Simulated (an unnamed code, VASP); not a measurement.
# WSeS (WSSe monolayer): VASP beside the unnamed code, part 2 of 2

One calculation is typed for both programs; each brings its own data sets and cutoff. How far apart do they land?

VASP 6.6.1 and the unnamed code.

So far: The structure; VASP: G0W0 gap, PBE.

In doubt: GW ran without a cut-off Coulomb interaction for the vacuum, so the values of those runs are not to be relied on.

## Step 3: unnamed code: G0W0 gap, PBE

Level of this step: the unnamed code beside VASP: G0W0 on Kohn-Sham DFT, plane waves, PBE, G0W0 (unnamed code).

The unnamed code runs on its default PAW (the set named soft_2) files.

The same cell, functional and mesh now go to the unnamed code, which takes its cutoff from its data sets.

input.yaml

```yaml
crystal:
  lattice:
    - [3.2525, 0.0, 0.0]
    - [-1.62625, 2.8167476258, 0.0]
    - [0.0, 0.0, 12.5]
  atoms:
    - { symbol: W, position: [0.3333333333, 0.6666666667, 0.5047290993] }
    - { symbol: S, position: [0.6666666667, 0.3333333333, 0.6273877328] }
    - { symbol: Se, position: [0.6666666667, 0.3333333333, 0.3678831679] }
hamiltonian:
  xc: pbe
  pseudopotentials: { kind: paw }
kpoints:
  mp_grid: { grid: [9, 9, 1] }
scf:
  occupations: { method: fixed }
gw:
  n_empty_bands: 211
  ecut_chi: 90.0
  qp_bands: [v2, c2]
  qp_kpoints: band_edges
  screening: { model: contour_deformation }
```

Started as:

```
dft run input.yaml --threads 4 --pin off --max-ram 9216MiB --backend cpu --events-out ev --progress --plain --runs-dir out
```

Numbers of over 12 decimals in the logs are rounded to 6 here.

What it wrote:

```text
Engine: dft, aarch64-unknown-linux-gnu
Pseudopotentials: kind: paw
Pseudopotential: W, paw, valence charge 14, recommended cutoff 420 eV (normal), W.paw
Pseudopotential: S, paw, valence charge 6, recommended cutoff 420 eV (normal), S.paw
Pseudopotential: Se, paw, valence charge 16, recommended cutoff 420 eV (normal), Se.paw
Functional definition: PBE
  parameter kappa = 0.804
  parameter beta = 0.066725
  exchange = pbe_x(kappa = kappa, mu = beta*pi^2/3)
  correlation = pbe_c(beta = beta)
Crystal: 3 atoms, lattice volume = 114.518 Å³
Basis set: ecut = 420 eV, 2285 PW (Γ)
Bands: 22, of which v1, the nominal top of the filled ones, is band 18 counted from 1 (17 counted from 0)
Symmetry: 6 space group operations
Space group: P3m1 (ITA 156), of the structure as read, at distance tolerance 4.9e-5 Å
k-points: 12 of 81 (time reversal used)
Non-local potential: W, projectors of the file, l = 0: 3, l = 1: 2, l = 2: 2, l = 3: 1
Non-local potential: S, projectors of the file, l = 0: 2, l = 1: 2, l = 2: 2
Non-local potential: Se, projectors of the file, l = 0: 2, l = 1: 2, l = 2: 3, l = 3: 1
PAW form: soft (Blöchl's): semilocal exchange-correlation on the pseudo side does not see the compensation charge
PAW one-centre angular grid: W, 590 points (default); XC on 64 Gauss nodes
PAW one-centre angular grid: S, 110 points (default); XC on 64 Gauss nodes
PAW one-centre angular grid: Se, 590 points (default); XC on 64 Gauss nodes
Initial density: superposition of atomic densities (neutral atoms: chi_scale 0, normalization atom), corrected by the library's trained network
Initial wavefunctions: pseudopotential atomic-orbital guess
Functional: x = pbe(κ = 0.804, μ = 0.219515), c = pbe(β = 0.066725)
SCF iter   1: F=—  HF=-16758.013464 eV  |F-HF|=—  |Δ(HF+E_count)|=         —  Δρ=3.59e-3  dr2=9.75e-3  ethr=1.77e-3  ⟨swp⟩=5.3  Hψ=1160  notcnv=0  defer=15
preconditioner: auto → none  [insulator: Δε(μ)=1.698 eV  Ē_g=8.429 eV  n_scr=14 (ndim 8)  ℏωp=14.7 eV  f_vac=0.489  ε∞_Penn≈4.1]
SCF iter   2: F=—  HF=-16758.020421 eV  |F-HF|=—  |Δ(HF+E_count)|=   6.96e-3  Δρ=2.73e-3  dr2=2.27e-2  ethr=2.71e-5  ⟨swp⟩=3.2  Hψ=550  notcnv=0  defer=24
SCF iter   3: F=—  HF=-16758.018982 eV  |F-HF|=—  |Δ(HF+E_count)|=   1.44e-3  Δρ=1.66e-3  dr2=5.66e-3  ethr=2.71e-5  ⟨swp⟩=3.0  Hψ=393  notcnv=0  defer=24
SCF iter   4: F=—  HF=-16758.019924 eV  |F-HF|=—  |Δ(HF+E_count)|=   9.42e-4  Δρ=8.32e-4  dr2=2.76e-3  ethr=1.57e-5  ⟨swp⟩=2.0  Hψ=322  notcnv=0  defer=24
SCF iter   5: F=—  HF=-16758.019747 eV  |F-HF|=—  |Δ(HF+E_count)|=   1.77e-4  Δρ=3.18e-4  dr2=3.57e-5  ethr=7.67e-6  ⟨swp⟩=2.1  Hψ=329  notcnv=0  defer=24
SCF iter   6: F=—  HF=-16758.019838 eV  |F-HF|=—  |Δ(HF+E_count)|=   9.12e-5  Δρ=9.46e-5  dr2=3.71e-6  ethr=9.92e-8  ⟨swp⟩=2.9  Hψ=461  notcnv=0  defer=16
SCF iter   7: F=—  HF=-16758.019846 eV  |F-HF|=—  |Δ(HF+E_count)|=   7.60e-6  Δρ=1.10e-5  dr2=2.93e-7  ethr=1.03e-8  ⟨swp⟩=2.4  Hψ=435  notcnv=0  defer=20
SCF iter   8: F=-16758.019846 eV  HF=-16758.019846 eV  |F-HF|=8.36e-9  |Δ(HF+E_count)|=   5.20e-8  Δρ=3.62e-6  dr2=2.68e-8  ethr=2.78e-10  ⟨swp⟩=7.2  Hψ=1015  notcnv=0
SCF 1 converged in 8 iterations: F = -16758.019846 eV  dr2 = 2.68e-8
  greatest PAW one-centre occupation: 1.000 electrons in one spin orbital (limit 2), on the Se atom at site 2 (counted from 0), in its partial waves of l = 2
NSCF: frozen V_eff on 12 k-points
G₀W₀ screening: q 1/12
G₀W₀ screening: q 2/12 (q-point 7)
G₀W₀ screening: q 3/12 (q-point 8)
G₀W₀ screening: q 4/12 (q-point 11)
G₀W₀ screening: q 5/12 (q-point 2)
G₀W₀ screening: q 6/12 (q-point 3)
G₀W₀ screening: q 7/12 (q-point 4)
G₀W₀ screening: q 8/12 (q-point 5)
G₀W₀ screening: q 9/12 (q-point 6)
G₀W₀ screening: q 10/12 (q-point 9)
G₀W₀ screening: q 11/12 (q-point 10)
G₀W₀ screening: q 12/12
G₀W₀ self-energy: k 1/11
G₀W₀ self-energy: k 2/11
G₀W₀ self-energy: k 3/11
G₀W₀ self-energy: k 4/11
G₀W₀ self-energy: k 5/11
G₀W₀ self-energy: k 6/11
G₀W₀ self-energy: k 7/11
G₀W₀ self-energy: k 8/11
G₀W₀ self-energy: k 9/11
G₀W₀ self-energy: k 10/11
G₀W₀ self-energy: k 11/11
NSCF: frozen V_eff on 1 k-points
NSCF: frozen V_eff on 1 k-points
[...]
SCF converged after 8 iterations
Free energy (F): -16758.019846 eV
Harris-Foulkes:  -16758.019846 eV  (|F-HF|=8.36e-9)
Internal energy: -16758.019846 eV  (E = F + TS)
E sigma→0 (E₀):  -16758.019846 eV
Fermi energy:    3.200653 eV
--- Per-component energies (eV) ---
  E_band       = -831.746146
  E_kinetic    = 676.488166
  E_local      = -14100.222187  (includes V_loc(G=0)·N_el)
  E_nonlocal   = -566.413699
  E_hartree    = 6747.418451
  E_xc         = -468.710251
  E_vxc        = -425.032043  (∫ρ·V_xc dr)
  E_paw        = -11074.248697  (= ΣΔE_a)
  E_vpaw       = 88.583707  (= ΣTr[D̂ρ^β])
  E_aug_tail   = -0.000668  (compensation charges beyond the density's cutoff)
  E_ewald      = 2027.669038
  E_smearing   = -0.000000  (= −TS)
  E_closure    = -0.000000  (closes the sum)
  Σ components = -16758.019846   (vs F -16758.019846, Δ=0.00e0)
--- Band table (eV; the first three rows and the last of 12) ---
  k-point 0: bands = [... 14 lower, 1.0140, 1.9221, 1.9221, 3.1481, 6.1073, 6.1073, 6.3505, 6.3505]
  k-point 1: bands = [... 14 lower, 0.6935, 1.6811, 1.9044, 3.0516, 5.7303, 5.9471, 6.1072, 6.4733]
  k-point 2: bands = [... 14 lower, 0.6749, 1.5128, 1.6131, 2.5708, 5.2677, 5.7595, 6.1311, 7.0824]
  k-point 11: bands = [... 14 lower, -0.5826, -0.0307, 0.9002, 3.2007, 4.8898, 6.3207, 6.9596, 8.3910]
--- G₀W₀: contour deformation, 7 samples at zero and on the imaginary axis and 1 off it, 81 q-points, 211 empty bands' worth ---
  eigenvalues of the whole cell's RPA ε∞ on this k-mesh (on a slab, of 1 + 4πα/V) = 1.6994, 7.6931, 7.6931; static W/v taken at q = 0 is 0.761827
  gw.qp_kpoints: band_edges: 11 of 12 stored k-points solved, in 1 pass; an edge of the gap read off the rows below is read off those points alone
    valence top: of the k-points left out ik 7 came nearest to being solved in a further pass, in band 18 (counted from 1, as in the quasiparticle table): it holds the edge there only if its correction is more favourable than any solved in that band by at least 0.679 eV; those differ by 0.152 eV
    conduction bottom: of the k-points left out ik 7 came nearest to being solved in a further pass, in band 19 (counted from 1, as in the quasiparticle table): it holds the edge there only if its correction is more favourable than any solved in that band by at least 0.538 eV; those differ by 0.133 eV
    ik  band        ε_KS         Σx   Σc(E_QP)       V_xc       Z   E_QP_lin       E_QP  E_QP is
     0    17      1.9221   -19.9904     1.4041   -18.3561  0.7373     1.6907     1.6919  root
     0    18      3.1481   -18.0883     0.8369   -17.0273  0.7359     2.9231     2.9240  root
     0    19      6.1073   -13.8025    -3.9856   -18.3257  0.7344     6.6525     6.6449  root
     0    20      6.1073   -13.8025    -3.9856   -18.3257  0.7344     6.6525     6.6449  root
     1    17      1.9044   -18.6281     1.7664   -16.4851  0.7407     1.5244     1.5278  root
     1    18      3.0516   -18.4590     0.9143   -17.3342  0.7344     2.8402     2.8410  root
     1    19      5.7303   -13.0614    -3.7070   -17.1998  0.7412     6.1665     6.1617  root
     1    20      5.9471   -13.5508    -3.9951   -18.0665  0.7398     6.4744     6.4677  root
     2    17      1.6131   -17.9053     2.1587   -15.2723  0.7352     1.1323     1.1389  root
     2    18      2.5708   -18.7764     1.1587   -17.4118  0.7291     2.3640     2.3649  root
     2    19      5.2677   -12.8548    -3.6552   -16.9158  0.7442     5.6772     5.6734  root
     2    20      5.7595   -14.4064    -3.8115   -18.6836  0.7297     6.2309     6.2251  root
     3    17      1.8788   -19.1698     1.8367   -16.9988  0.7358     1.5418     1.5445  root
     3    18      2.0896   -18.3815     1.3994   -16.7406  0.7246     1.8465     1.8480  root
     3    19      5.5085   -13.5589    -3.9391   -17.9327  0.7349     5.9482     5.9433  root
     3    20      5.6323   -15.3282    -4.0248   -19.8508  0.7275     6.1366     6.1300  root
     4    17      2.1399   -18.6841     1.8513   -16.4645  0.7415     1.7685     1.7716  root
     4    18      2.2325   -17.8534     1.4089   -16.1378  0.7339     1.9234     1.9257  root
     4    19      5.7752   -16.3848    -4.3561   -21.2756  0.7200     6.3182     6.3098  root
     4    20      6.0199   -14.6559    -4.3877   -19.5111  0.7183     6.4947     6.4873  root
     5    17      1.9754   -18.3791     1.8621   -16.0998  0.7417     1.5541     1.5581  root
     5    18      2.7825   -18.8776     1.0922   -17.5837  0.7312     2.5799     2.5807  root
     5    19      5.2773   -12.9193    -3.5916   -16.9234  0.7454     5.6937     5.6898  root
     5    20      5.8072   -13.9911    -3.8669   -18.3301  0.7327     6.2852     6.2793  root
[...]
10    17      1.1125   -19.1601     2.5318   -16.1990  0.7160     0.6767     0.6832  root
    10    18      2.8743   -18.5046     0.7269   -17.5922  0.7373     2.6882     2.6888  root
    10    19      5.3442   -15.6375    -3.7663   -19.8674  0.7306     5.8130     5.8079  root
    10    20      6.3947   -14.1548    -4.4331   -19.0809  0.7232     6.8974     6.8876  root
    11    17      0.9002   -19.6207     2.6332   -16.5813  0.7056     0.4885     0.4941  root
    11    18      3.2007   -18.5089     0.3913   -17.9632  0.7403     3.0458     3.0462  root
    11    19      4.8898   -15.7692    -3.4805   -19.7119  0.7377     5.3562     5.3521  root
    11    20      6.3207   -12.4831    -4.2203   -17.2047  0.7392     6.8289     6.8219  root
```

Wall time 3 min (4 threads of Arm Neoverse N1, shared host); peak memory 1.1 GiB.

The column dr2 measures how far the density is from self-consistency, as an energy; F and HF (Harris–Foulkes) agree once it is small.

## Step 4: Comparison

Known differences besides the PAW data sets themselves: the two programs' PAW sets differ in cores and partial waves, which matters most in GW; the data sets hold 36 valence electrons in the unnamed code (default PAW (the set named soft_2) files) and 26 in VASP; the cutoff is 420 eV in the unnamed code and 340 eV in VASP; the unnamed code integrates over frequency by contour deformation, VASP on a grid of NOMEGA points. Total energies have different zeros and are not compared.

Both answers:

| quantity | unnamed code | VASP | difference |
| --- | --- | --- | --- |
| G0W0 gap on the mesh (eV) | 2.31 | 2.53 | -0.22 |
| PBE gap under it (eV) | 1.69 | 1.69 | 0.00 |

## Step 5: Looking for the cause

The difference is large enough to ask for its cause, so further runs change the set-up of one program at a time, as the table lists.

| run | difference in G0W0 gap on the mesh (eV) |
| --- | --- |
| as above | -0.22 |
| unnamed code's larger PAW set (cutoff 880 eV) | -0.21 |
| norm-conserving potentials (cutoff 1170 eV) | -0.22 |

Wall times of the further runs, in the table's order: the unnamed code 7.5 min and the unnamed code 7.5 min, on 4 threads of Arm Neoverse N1, shared host.

## Step 6: Outcome

```json
{
 "difference in G0W0 gap on the mesh (G0W0 gap, PBE)": "-0.22 eV"
}
```

The difference in G0W0 gap on the mesh is -0.22 eV (G0W0 gap, PBE), beyond the 0.15 eV picked in this series as the mark of a large difference. For G0W0 gap, PBE: no further run halves the difference in G0W0 gap on the mesh; only the unnamed code's side was varied, and the unnamed code's runs with other potentials lie closer to each other than to VASP, which for this quantity points to VASP's side; this was not tested here. Differences of this kind measure data sets and numerical settings, not the functional's error against experiment.

## Correction: the frequency grid was too coarse

The run discussed here is shown in an earlier part, not in this one.

Before these numbers are used, one warning in the log of VASP's G0W0 run needs an answer:

```text
 -----------------------------------------------------------------------------
|                                                                             |
|           W    W    AA    RRRRR   N    N  II  N    N   GGGG   !!!           |
|           W    W   A  A   R    R  NN   N  II  NN   N  G    G  !!!           |
|           W    W  A    A  R    R  N N  N  II  N N  N  G       !!!           |
|           W WW W  AAAAAA  RRRRR   N  N N  II  N  N N  G  GGG   !            |
|           WW  WW  A    A  R   R   N   NN  II  N   NN  G    G                |
|           W    W  A    A  R    R  N    N  II  N    N   GGGG   !!!           |
|                                                                             |
|     Automatic setting of frequency mesh for GW failed. Frequency mesh       |
|     properly not suitable for determining QP energies. Consider             |
|     increasing number of kpoints.                                           |
|                                                                             |
 -----------------------------------------------------------------------------
```

The input set NOMEGA = 48 and nothing else about the grid, which reaches 176 eV with a spacing of 0.95 eV near 10 eV. Its first step, 1.07 eV, is too large beside a starting gap of 1.69 eV. The warning suggests more k points, but the grid itself can be refined on the same mesh. Unless CSHIFT is set, fewer frequencies also mean a wider broadening of the response, and a wide broadening shifts the quasiparticle levels.

The rerun takes more frequencies, sets the end of the grid's dense part (OMEGAMAX), and fixes CSHIFT so that grid and broadening can be tested one at a time. After a fresh ground state and empty bands, the GW step runs with these changes:

```diff
-NOMEGA = 48
+NOMEGA = 384
+MAXMEM = 1400
+OMEGAMAX = 30
+CSHIFT = 0.2
```

MAXMEM only caps each rank's memory. One finer run alone wouldn't show convergence, so it is part of a series:

| run | NOMEGA | OMEGAMAX (eV) | CSHIFT (eV) | spacing near 10 eV (eV) | grid warning | gap (eV) |
| --- | --- | --- | --- | --- | --- | --- |
| first run | 48 | default | default | 0.95 | yes | 2.527 |
| the same again | 48 | default | default | 0.95 | yes | 2.528 |
| test | 192 | 30 | 0.4 | 0.29 | no | 2.354 |
| test | 192 | 30 | 0.2 | 0.29 | no | 2.351 |
| rerun | 384 | 30 | 0.2 | 0.15 | no | 2.346 |

Doubling the grid from 192 to 384 points moves the gap by 5 meV, and the warning is gone. Halving the broadening from 0.4 to 0.2 eV moves it by 3 meV. The rerun is thus converged in the frequency integration to about 0.02 eV. The first run was on 8 MPI ranks of AMD EPYC 7R43 (Zen 3), shared host. The new runs used another build of VASP 6.6.1, on 8 MPI ranks of AMD EPYC (Zen 3) in a virtual machine, shared host.

The quasiparticle gap on this mesh is 2.35 eV, not 2.53 eV: the first grid put it 0.18 eV (8 %) too high. The GW correction to the starting gap is +0.66 eV in place of +0.84 eV. Anything else that rests on VASP's first quasiparticle levels still carries the first grid's error. The reruns keep the bands, response cutoff and k mesh of the first, so they say nothing about convergence in those.

Beside the unnamed code, whose run is unchanged:

| quantity (eV) | unnamed code | VASP, first | VASP, rerun | difference, first | difference, rerun |
| --- | --- | --- | --- | --- | --- |
| G0W0 gap | 2.31 | 2.53 | 2.35 | -0.22 | -0.04 |

The two programs' G0W0 gaps were 0.22 eV apart, and now are 0.04 eV apart. Most of the first difference came from VASP's frequency grid.

[Lines on the potential files, build, host, timing and source positions are cut from VASP's logs without a mark.]

[Logs are printed without paths, hosts, clocks, repeated set-up lines and the standing remarks that a program may print on its own settings, such as how far it seeks lower states.]

[Hosts, paths, dates, database ids (printed as entryN), source tags and the programs' standing remarks are cut or masked in the printed files.]
